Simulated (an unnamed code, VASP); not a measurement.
# SnTe2: VASP beside the unnamed code, part 2 of 2

One calculation is typed for both programs; each brings its own data sets. How far apart do they land? The cell is taken from a series of runs on this material, whose earlier steps may have relaxed, scaled, displaced or heated it; both programs get it as it stands.

VASP 6.6.1 and the unnamed code.

So far: The starting structure; VASP: zone-centre phonons, PBE.

## Step 3: unnamed code: zone-centre phonons, PBE

Level of this step: the unnamed code beside VASP: Kohn-Sham DFT, plane waves, PBE (unnamed code).

The unnamed code runs on its PAW soft_1 files.

The same cell, functional, mesh and smearing now go to the unnamed code, which takes its cutoff from its data sets.

Contents of input.yaml:

```yaml
crystal:
  lattice:
    - [3.8021824467, 0.0, 0.0]
    - [-1.9010912234, 3.194002991, 0.0]
    - [0.0, 0.0, 32.41096548]
  atoms:
    - { symbol: Sn, position: [0.3293643047, 0.6587286093, 0.3085375537] }
    - { symbol: Te, position: [0.668651181, 0.3373023619, 0.3754891936] }
    - { symbol: Te, position: [0.668651181, 0.3373023619, 0.2415859138] }
  periodic: [true, true, false]
kpoints:
  mp_grid: { grid: [12, 12, 1] }
hamiltonian:
  xc: pbe
  pseudopotentials: { kind: paw, paw: { folder: soft_1 } }
scf:
  occupations: { method: methfessel_paxton, width: 0.2 }
output:
  eigenvalues: true
phonons:
  method: dfpt
```

The run is started by

```
> dft run input.yaml --threads 4 --pin off --max-ram 16384MiB --backend cpu --events-out ev --progress --plain --runs-dir out
```

Numbers of over 12 decimals in the logs are rounded to 6 here.

The log of the run:

```text
Warning: crystal.symmetry: narrowed to the stabiliser of the run's FFT grids — unitary ops 4 → 2. A phonons.method: dfpt run fills in the rows of the dynamical matrix that it does not solve by its symmetry operations, which is exact only for operations that map its FFT grids onto themselves: filled in by any other, the frequencies could depend on the order in which like atoms are typed, or, by more than the grids' own error, on where the crystal sits among the grids' points. Excluded: 2 operations. The run can therefore solve more perturbations, solve them on more k-points, or both, and cost more. [rest of the remark cut]
Engine: dft, aarch64-unknown-linux-gnu
Pseudopotentials: kind: paw
Pseudopotential: Sn, paw, valence charge 14, recommended cutoff 420 eV (normal), soft_1/Sn.paw
Pseudopotential: Te, paw, valence charge 16, recommended cutoff 420 eV (normal), soft_1/Te.paw
Functional definition: PBE
  parameter kappa = 0.804
  parameter beta = 0.066725
  exchange = pbe_x(kappa = kappa, mu = beta*pi^2/3)
  correlation = pbe_c(beta = beta)
Crystal: 3 atoms, lattice volume = 393.605 Å³
Basis set: ecut = 420 eV, 7721 PW (Γ), exchange–correlation on 54×54×450 points (8 copies of the dense FFT grid, shifted against one another)
Bands: 28, of which v1, the nominal top of the filled ones, is band 23 counted from 1 (22 counted from 0)
Symmetry: 4 space group operations
k-points: 43 of 144 (irreducible under 2 space group operations, time reversal used)
Non-local potential: Sn, projectors of the file, l = 0: 2, l = 1: 2, l = 2: 2, l = 3: 1
Non-local potential: Te, projectors of the file, l = 0: 2, l = 1: 2, l = 2: 2, l = 3: 1
PAW form: soft (Blöchl's): semilocal exchange-correlation on the pseudo side does not see the compensation charge
PAW one-centre angular grid: Sn, 590 points (default); XC on 64 Gauss nodes
PAW one-centre angular grid: Te, 590 points (default); XC on 64 Gauss nodes
Initial density: superposition of atomic densities (neutral atoms: chi_scale 0, normalization atom)
Initial wavefunctions: pseudopotential atomic-orbital guess
Functional: x = pbe(κ = 0.804, μ = 0.219515), c = pbe(β = 0.066725)
iter 1 solved again at ethr=4.45e-4 eV; its pass at ethr=3.10e-3 eV (dr2=2.05e-1 eV) is discarded
SCF iter   1: F=—  HF=-19984.111000 eV  |F-HF|=—  |Δ(HF+E_count)|=         —  Δρ=6.00e-3  dr2=2.14e-1  ethr=4.45e-4  ⟨swp⟩=2.0  Hψ=10246  notcnv=0
preconditioner: auto → LDOS  [metal: Δε(μ)=0.037 eV  Ē_g=8.130 eV  σ=0.200 eV  W_gap=0.15  n_scr=18 (ndim 8)  ℏωp=7.5 eV  f_vac=0.733  D(μ)=1.29/eV (n_scr^D=6)  β→1.0]
SCF iter   2: F=—  HF=-19984.072634 eV  |F-HF|=—  |Δ(HF+E_count)|=   3.84e-2  S|Δr|=    0.00e0  Δρ=2.65e-3  dr2=4.67e-2  ethr=4.45e-4  ⟨swp⟩=4.1  Hψ=3205  notcnv=0
SCF iter   3: F=—  HF=-19984.063619 eV  |F-HF|=—  |Δ(HF+E_count)|=   9.02e-3  S|Δr|=    0.00e0  Δρ=1.23e-3  dr2=1.41e-2  ethr=1.02e-4  ⟨swp⟩=2.7  Hψ=2577  notcnv=0  defer=2
SCF iter   4: F=—  HF=-19984.060449 eV  |F-HF|=—  |Δ(HF+E_count)|=   3.17e-3  S|Δr|=    0.00e0  Δρ=3.39e-4  dr2=4.91e-4  ethr=3.07e-5  ⟨swp⟩=4.0  Hψ=2661  notcnv=0  defer=2
SCF iter   5: F=—  HF=-19984.060274 eV  |F-HF|=—  |Δ(HF+E_count)|=   1.76e-4  S|Δr|=    0.00e0  Δρ=7.63e-5  dr2=6.53e-5  ethr=1.07e-6  ⟨swp⟩=3.5  Hψ=2923  notcnv=0  defer=2
SCF iter   6: F=—  HF=-19984.060276 eV  |F-HF|=—  |Δ(HF+E_count)|=   2.23e-6  S|Δr|=    0.00e0  Δρ=1.36e-5  dr2=1.03e-6  ethr=1.42e-7  ⟨swp⟩=3.2  Hψ=2123  notcnv=0  defer=2
SCF iter   7: F=—  HF=-19984.060269 eV  |F-HF|=—  |Δ(HF+E_count)|=   6.47e-6  S|Δr|=    0.00e0  Δρ=3.15e-6  dr2=3.55e-8  ethr=2.24e-9  ⟨swp⟩=3.2  Hψ=2574  notcnv=0  defer=2
SCF iter   8: F=—  HF=-19984.060269 eV  |F-HF|=—  |Δ(HF+E_count)|=   6.80e-9  S|Δr|=    0.00e0  Δρ=8.69e-7  dr2=2.54e-9  ethr=7.72e-11  ⟨swp⟩=4.0  Hψ=3028  notcnv=0  defer=2
SCF iter   9: F=—  HF=-19984.060269 eV  |F-HF|=—  |Δ(HF+E_count)|=   4.02e-9  S|Δr|=    0.00e0  Δρ=1.92e-7  dr2=1.34e-10  ethr=5.53e-12  ⟨swp⟩=3.5  Hψ=2763  notcnv=0  defer=2
SCF iter  10: F=-19984.060269 eV  HF=-19984.060269 eV  |F-HF|=4.47e-10  |Δ(HF+E_count)|=  6.37e-10  S|Δr|=    0.00e0  Δρ=4.59e-8  dr2=5.72e-12  ethr=1.00e-12  ⟨swp⟩=16.7  Hψ=9468  notcnv=0
SCF 1 converged in 10 iterations: F = -19984.060269 eV  dr2 = 5.72e-12
  greatest PAW one-centre occupation: 0.998 electrons in one spin orbital (limit 2), on the Te atom at site 1 (counted from 0), in its partial waves of l = 2
DFPT response loops at Γ: preconditioner auto → none (partly filled bands, converged f_vac=0.736); β = 0.50; Broyden in place of MSR1
SCF converged after 10 iterations
Stability not checked: this state was not tested for a lower state beside it, because cold or Methfessel-Paxton smearing, or corrected tetrahedra, fill the levels in a way that the test cannot read (fill_not_monotonic; see scf.lower_state_search)
Free energy (F): -19984.060269 eV
Harris-Foulkes:  -19984.060269 eV  (|F-HF|=4.47e-10)
Internal energy: -19984.065726 eV  (E = F + TS)
E sigma→0 (E₀):  -19984.061633 eV
Entropy (-TS):   0.005456 eV (1.819 meV/atom)
Fermi energy:    -4.903055 eV
--- Per-component energies (eV) ---
  E_band       = -1247.694414
  E_kinetic    = 509.792404
  E_local      = -97820.569063  (includes V_loc(G=0)·N_el)
  E_nonlocal   = 275.124502
  E_hartree    = 48590.374034
  E_xc         = -369.959612
  E_vxc        = -282.742286  (∫ρ·V_xc dr)
  E_paw        = -13708.752061  (= ΣΔE_a)
  E_vpaw       = -1110.048661  (= ΣTr[D̂ρ^β])
  E_aug_tail   = 0.000467  (compensation charges beyond the density's cutoff)
  E_ewald      = 42539.923603
  E_smearing   = 0.005456  (= −TS)
  E_closure    = -0.000000  (closes the sum)
  Σ components = -19984.060269   (vs F -19984.060269, Δ=0.00e0)
--- Band table (eV; the first three rows and the last of 43) ---
  k-point 0: bands = [... 19 lower, -4.4220, -4.2462, -3.9745, -3.7607, -3.5590, -0.9830 (-0.9833°), -0.6623 (-0.6623°), -0.4933, ... 1 higher]
  k-point 1: bands = [... 19 lower, -5.0262, -4.4510, -4.1834, -3.9061, -3.8877, -1.0553 (-1.0553°), -0.7702 (-0.7708°), -0.5784, ... 1 higher]
  k-point 2: bands = [... 19 lower, -6.2370, -5.4059, -4.9158, -4.2015, -3.9289, -1.9836, -0.5331 (-0.5331°), -0.4643, ... 1 higher]
  k-point 42: bands = [... 19 lower, -8.2103, -8.0420, -6.7225, -5.9695, -5.1862, -3.3304, -1.1948, -0.9765, ... 1 higher]
  ° read free of the cell's end (the report's vacuum.weakly_bound_levels)
--- Phonons (Γ-DFPT): 9 representative perturbations + reference, on 43 of 144 k-points (Σ response iterations 34) ---
  ASR residual: 2.046e-4 → 0.000e0 eV/Å²; symmetrization residual: 3.824e-5 eV/Å²
  The last average, over the group as it would stand without the narrowing to the FFT grids, took up to 6.082e-6 eV/Å² of the zone centre's force constants
  ASR residual per site (eV/Å²): 2.05e-4 1.05e-4 1.17e-4
  Γ frequencies (cm⁻¹): 0.00 0.00 0.00 54.96 57.41 86.09 88.25 103.03 111.65
  non-analytic LO–TO correction: not included (Born effective charges unavailable; polar crystals: no LO–TO splitting at Γ)
```

Elapsed: 2.3 min, on 4 threads of Arm Neoverse V1, shared host; peak memory 1.9 GiB.

## Step 4: Comparison

Known differences besides the potentials themselves: the unnamed code cuts the interaction across the vacuum, VASP repeats the sheet with a dipole correction (LDIPOL); the data sets hold 46 valence electrons in the unnamed code (on its PAW soft_1 files) and 26 in VASP; the cutoff is 420 eV in the unnamed code and 500 eV in VASP. Total energies have different zeros and are not compared.

The two programs side by side:

```
                              quantity  unnamed  VASP  difference
frequency 1 of the sorted lists (cm⁻¹)     0.0  -52.0       +52.0
```

That frequency is where the two lists differ most. Here are all the zone-centre modes by rising frequency (cm⁻¹; imaginary ones negative). Three are rigid translations and should lie at zero:

```
program                                                    modes
 unnamed     0.0, 0.0, 0.0, 55.0, 57.4, 86.1, 88.2, 103.0, 111.7
   VASP  -52.0, -0.6, -0.4, 55.1, 57.6, 87.0, 89.3, 103.6, 105.7
```

Not compared: the zone-centre modes one by one (VASP has an acoustic mode far from zero). Where the cell holds vacuum, a pressure given here is an average over it and none of the material.

## Step 5: Outcome

| Property | Result |
| --- | --- |
| difference in frequency 1 of the sorted lists (zone-centre phonons, PBE) | 52 cm⁻¹ |

**Reading.** The difference in frequency 1 of the sorted lists is 52 cm⁻¹ (zone-centre phonons, PBE). The data sets hold unlike numbers of valence electrons (46 in the unnamed code and 26 in VASP), so part of the differences may come from the potentials. What causes the difference of the zone-centre phonons, PBE pair stays open here. How closely two codes agree says nothing of how well the functional describes the real material.

## Correction: the dipole correction in a response run

This part doesn't show the input or log of the run discussed here.

The input of VASP's phonon run of SnTe2 at PBE with ENCUT = 500 and 131.20 Å³ of cell an atom combines linear response (IBRION = 8) with the dipole correction (LDIPOL). VASP doesn't warn of that, but in this version the combination can spoil the modes that move atoms along the normal. The modes show it: a free slab can be moved in any direction at no cost, so three of them must be zero, yet only two lie within 10 cm⁻¹ of zero.

The rerun leaves the dipole correction out. Changes to INCAR:

```diff
-LDIPOL = .TRUE.
-IDIPOL = 3
-DIPOL = 0.5 0.5 0.309
-LVHAR = .TRUE.
-KPAR = 2
+KPAR = 8
```

KPAR shares the k points among the ranks. The runs of the test:

| run | LDIPOL |
| --- | --- |
| first run | on |
| rerun | off |
| finite displacements | on |

The modes in cm⁻¹, with imaginary ones negative and each column sorted, so that a row need not be the same vibration throughout:

| no. | first run | rerun | finite displacements | unnamed code, unchanged |
| --- | --- | --- | --- | --- |
| 1 | -52.0 | -0.6 | -0.4 | 0.0 |
| 2 | -0.6 | -0.4 | -0.3 | 0.0 |
| 3 | -0.4 | -0.4 | -0.3 | 0.0 |
| 4 | 55.1 | 55.1 | 55.0 | 55.0 |
| 5 | 57.6 | 57.6 | 57.5 | 57.4 |
| 6 | 87.0 | 87.0 | 86.8 | 86.1 |
| 7 | 89.3 | 89.3 | 89.1 | 88.2 |
| 8 | 103.6 | 103.6 | 103.6 | 103.0 |
| 9 | 105.7 | 112.8 | 112.6 | 111.7 |

Finite displacements (IBRION = 6) are an independent check, and do work with the dipole correction. Row by row, the rerun and that check differ by at most 0.3 cm⁻¹. The first run was on 2 MPI ranks of Intel Xeon Platinum 8259CL at 2.50GHz (Skylake/Cascade Lake), shared host. The new runs used another build of VASP 6.6.1, on 8 MPI ranks of AMD EPYC (Zen 4) in a virtual machine, shared host.

Row by row, the first run and the rerun differ most at no. 1 (-52.0 against -0.6 cm⁻¹) and no. 9 (105.7 against 112.8 cm⁻¹). Row by row, the rerun and the unnamed code differ by at most 1.2 cm⁻¹. The new values replace the first ones. The other numbers above are still those of the first settings.

[Lines on the potential files, build, host, timing and source positions are cut from VASP's logs without a mark.]

[Logs are printed without paths, hosts, clocks, repeated set-up lines and the standing remarks that a program may print on its own settings, such as how far it seeks lower states.]

[Hosts, paths, dates, database ids (printed as entryN), source tags and the programs' standing remarks are cut or masked in the printed files.]

[VASP runs that did not converge can be left out without a line of their own.]
